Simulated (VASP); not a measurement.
# Mn3Si: single point with PBEsol

The system is Mn3Si.

```
Mn Si
1.0
     5.98755    0.00000    0.00000
     0.00000    5.98755    0.00000
     0.00000    0.00000    5.98755
Mn Si
12 4
Cartesian
  2.4597 3.4179 2.4762
  1.4141 2.0136 0.9365
  4.2253 4.7310 3.8442
  -0.4606 0.3225 2.2581
  4.0621 4.9959 0.5966
  1.1058 1.6733 3.4960
  -0.1491 3.6337 -0.4274
  4.6163 2.2197 3.7357
  1.3496 5.0789 0.8284
  2.8221 0.3698 -0.8515
  1.1748 5.2922 3.7900
  4.5080 2.2436 0.8188
  -0.2609 0.6667 -0.4683
  2.7198 3.4496 -0.8913
  2.7894 0.6494 2.2367
  0.0075 3.6682 2.2545
```

| Property | Result |
| --- | --- |
| Program | VASP 6.6.1 |
| Task | single point |
| Functional | PBEsol |
| Potentials or basis | VASP PAW PBE potentials, release 64 (Mn_pv, Si) |
| Cutoff | 520 eV |
| k mesh | 3 × 3 × 3 |
| Occupations | fermi-dirac, width 0.24 eV |
| Spin | no spin polarisation |
| Dipole correction | no |
| Further INCAR settings | LREAL = Auto; ALGO = Normal; EDIFF = 1e-06; NBANDS = 100 |

* Pressure: -30.6 GPa
* Largest force: 1.862 eV/Å
* Band gap on the k mesh: zero (bands 86 and 87 overlap by 0.08 eV)

Forces in eV/Å, atoms in the order of the input:
```
Mn   0.724  0.173  0.168
Mn  -0.425  0.221 -0.910
Mn   0.659  1.042 -0.558
Mn  -0.260 -0.113 -0.529
Mn   0.162  0.095  0.470
Mn  -0.697  1.070  1.267
Mn   0.013  0.028 -0.191
Mn  -0.397 -0.379 -0.102
Mn   0.191  0.151 -0.476
Mn   0.202  0.207  0.233
Mn   0.548 -0.439  0.131
Mn  -0.849 -0.002  0.160
Si   0.116 -0.573 -0.441
Si  -0.765 -0.619  0.633
Si   1.671 -0.810  0.134
Si  -0.893 -0.051  0.011
```

Stress tensor (GPa, compression positive):
```
-30.17   0.01   0.12
  0.01 -30.23   0.44
  0.12   0.44 -31.37
```

Levels at points of the mesh, in eV from the Fermi level:
| k point | band 83 | band 84 | band 85 | band 86 | band 87 | band 88 |
| --- | --- | --- | --- | --- | --- | --- |
| (0.00, 0.00, 0.00) | -0.08 | -0.03 | 0.01 | 0.09 | 0.15 | 0.19 |

Wall time 11 min on 1 thread of Intel(R) Xeon(R) 6975P-C (Granite Rapids), with other jobs on the host, peak memory 0.43 GiB.

Caveat: the cell stands under tension; the atoms stand as in a frame of molecular dynamics; the PAW data sets were made with another functional, which shifts forces and pressure a little; the run has no spin polarisation. Spin polarisation is off, so any magnetic state and its effect on volume and gap are missing.

A second look at the settings:

There is a warning in the output of the VASP run above:

```
Your highest band is occupied at some k-points! Unless you are
performing a calculation for an insulator or semiconductor, without
unoccupied bands, you have included TOO FEW BANDS!! Please increase
the parameter NBANDS in file INCAR to ensure that the highest band
is unoccupied at all k-points. It is always recommended to include
a few unoccupied bands to accelerate the convergence of
molecular-dynamics runs (even for insulators or semiconductors),
since the presence of unoccupied bands improves wavefunction
prediction and helps to suppress 'band-crossings'.
```

With 100 bands the highest one wasn't always empty. A run without an empty band can't tell whether further states should be occupied, and if they should, its results are off.

The run was repeated with this line in the INCAR, all else as before:

```
NBANDS = 140
```

The warning no longer appears.

|  | first run | second run |
| --- | --- | --- |
| energy per atom, σ → 0 (eV) | -8.4912 | -8.4882 |
| pressure (GPa) | -30.59 | -30.49 |
| largest force on an atom (eV/Å) | 1.862 | 1.864 |

With the change the energy per atom rises by 0.0030 eV. As far as this setting goes, the second run's values are the better ones. The other settings and the input cell are as before, and weren't tested.

Both runs used VASP 6.6.1, the later one in a build with local bug fixes that don't change this comparison. The second took 19 min on one core of an Intel Xeon Platinum 8259CL, on a shared host.

The calculation was launched with:

```sh
cat potpaw_PBE.64/Mn_pv/POTCAR potpaw_PBE.64/Si/POTCAR > POTCAR
mpirun -np 1 vasp_std > vasp.out
```
